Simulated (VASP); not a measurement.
Crystal: Ga2SnO.

```xyz
8
Lattice="3.0915 0.1072 0.0210 0.2144 6.1092 0.0208 0.0559 0.0276 8.3843" Properties=species:S:1:pos:R:3 pbc="T T T"
Ga    1.5865    0.1490    5.6642
Ga    1.8550    3.0940    5.4547
Ga    0.1277    1.5662    2.8324
Ga    3.2636    4.5986    2.7811
Sn    0.1325    0.1968    8.3385
Sn    0.1689    3.1911    8.3507
O     1.5878    1.4029    4.1363
O     1.7416    4.7035    4.1665
```

The cell was built by a generator and needn't be a form met in nature.

```yaml
Program: VASP 6.6.1
Task: relaxation of cell and atoms
Functional: PBE
Potentials_or_basis: VASP PAW PBE potentials, release 64 (Ga_d, Sn_d, O)
Cutoff: 520 eV
k_mesh: 7 × 4 × 3
Occupations: gaussian, width 0.15 eV
Spin: no spin polarisation
```

At the start: pressure 0.3 GPa; volume 19.77 Å³/atom.

Problem. Where does the relaxation end?

Solution. Over 74 steps the energy falls by 46.4 meV/atom and the volume is 20.35 Å³/atom (+2.9 %); space group P1 (No. 1, to 0.05 Å).

Step by step:
```csv
step,energy change (eV),largest force (eV/Å),pressure (GPa),volume (Å³)
1,0.0000,0.9127,0.30,158.15
3,-0.2144,0.3776,-0.94,159.90
5,-0.2632,0.3578,0.47,157.37
7,-0.2909,0.1688,-0.08,158.18
9,-0.3033,0.1185,-0.31,158.30
11,-0.3081,0.1190,0.01,157.72
13,-0.3143,0.1115,-0.34,158.69
15,-0.3223,0.1035,-0.06,158.46
17,-0.3259,0.1775,0.35,157.57
19,-0.3365,0.1239,0.14,158.51
21,-0.3430,0.0872,-0.08,159.56
23,-0.3448,0.2484,-0.48,161.30
25,-0.3456,0.2017,-0.32,160.88
27,-0.3456,0.1904,-0.33,160.80
29,-0.3487,0.1875,-0.15,160.89
31,-0.3500,0.2027,0.15,161.04
33,-0.3502,0.1953,0.10,161.00
35,-0.3546,0.0553,0.19,161.39
37,-0.3554,0.0661,-0.01,161.60
39,-0.3554,0.0649,0.17,161.62
41,-0.3566,0.0677,-0.16,162.13
43,-0.3588,0.1196,0.09,161.37
45,-0.3589,0.1108,0.24,161.41
47,-0.3597,0.0482,0.04,161.37
49,-0.3607,0.0609,-0.28,161.84
51,-0.3607,0.0656,-0.11,161.83
53,-0.3617,0.0482,0.00,161.86
55,-0.3625,0.1102,0.07,161.92
57,-0.3643,0.1017,0.21,162.19
59,-0.3673,0.0462,0.04,162.78
61,-0.3677,0.0598,-0.25,163.00
63,-0.3677,0.0480,-0.22,162.97
65,-0.3682,0.0682,0.00,162.70
67,-0.3697,0.0500,-0.15,162.50
69,-0.3702,0.0604,-0.01,162.59
71,-0.3703,0.0628,-0.03,162.65
73,-0.3708,0.0683,-0.12,162.88
74,-0.3713,0.0245,0.10,162.78
```

Final structure:
```cif
data_structure
_symmetry_space_group_name_H-M 'P 1'
_symmetry_Int_Tables_number 1
_cell_length_a 3.2260
_cell_length_b 6.0349
_cell_length_c 8.3642
_cell_angle_alpha 91.424
_cell_angle_beta 89.464
_cell_angle_gamma 89.812
_cell_volume 162.78
loop_
_atom_site_label
_atom_site_type_symbol
_atom_site_fract_x
_atom_site_fract_y
_atom_site_fract_z
_atom_site_occupancy
Ga1 Ga 0.51083 0.00401 0.67099 1
Ga2 Ga 0.51126 0.50385 0.66544 1
Ga3 Ga 0.01742 0.24875 0.33625 1
Ga4 Ga 0.01640 0.74413 0.33632 1
Sn1 Sn 0.00432 0.01049 0.96801 1
Sn2 Sn 0.00014 0.50998 0.95385 1
O1 O 0.51282 0.24696 0.51492 1
O2 O 0.51241 0.74926 0.51551 1
```

The PBE cell relaxation behind this (8 atoms in its input) took 32 min (wall time) on 4 MPI ranks of Intel Xeon Platinum 8488C (Sapphire Rapids). Command: `mpirun -np 4 vasp_std > vasp.out`. The host was shared with other jobs.

Checking the settings:

The output of the VASP run above holds a warning:

```
You have a (more or less) 'small supercell' and for smaller cells
it is recommended to use the reciprocal-space projection scheme!
The real-space optimization is not efficient for small cells and it
is also less accurate ...
Therefore, set LREAL=.FALSE. in the INCAR file.
```

LREAL = Auto evaluates the projectors on a real-space grid. That approximation is meant to save time in large cells, and LREAL = .FALSE. avoids its error.

So the calculation was run again with this line in the INCAR, and nothing else changed:

```
LREAL = .FALSE.
```

The warning no longer appears.

|  | first run | second run |
| --- | --- | --- |
| relaxed volume per atom (Å³) | 20.35 | 20.46 |
| relaxed length of the first cell vector (Å) | 3.226 | 3.229 |
| relaxed length of the second cell vector (Å) | 6.035 | 6.038 |

The relaxed cell differs a little between the runs, which may also reflect where each relaxation stopped.

Both runs used VASP 6.6.1, the later one in a build with local bug fixes that don't change this comparison. The second took 84 min on one core of an Intel Xeon 6975P-C, on a shared host.
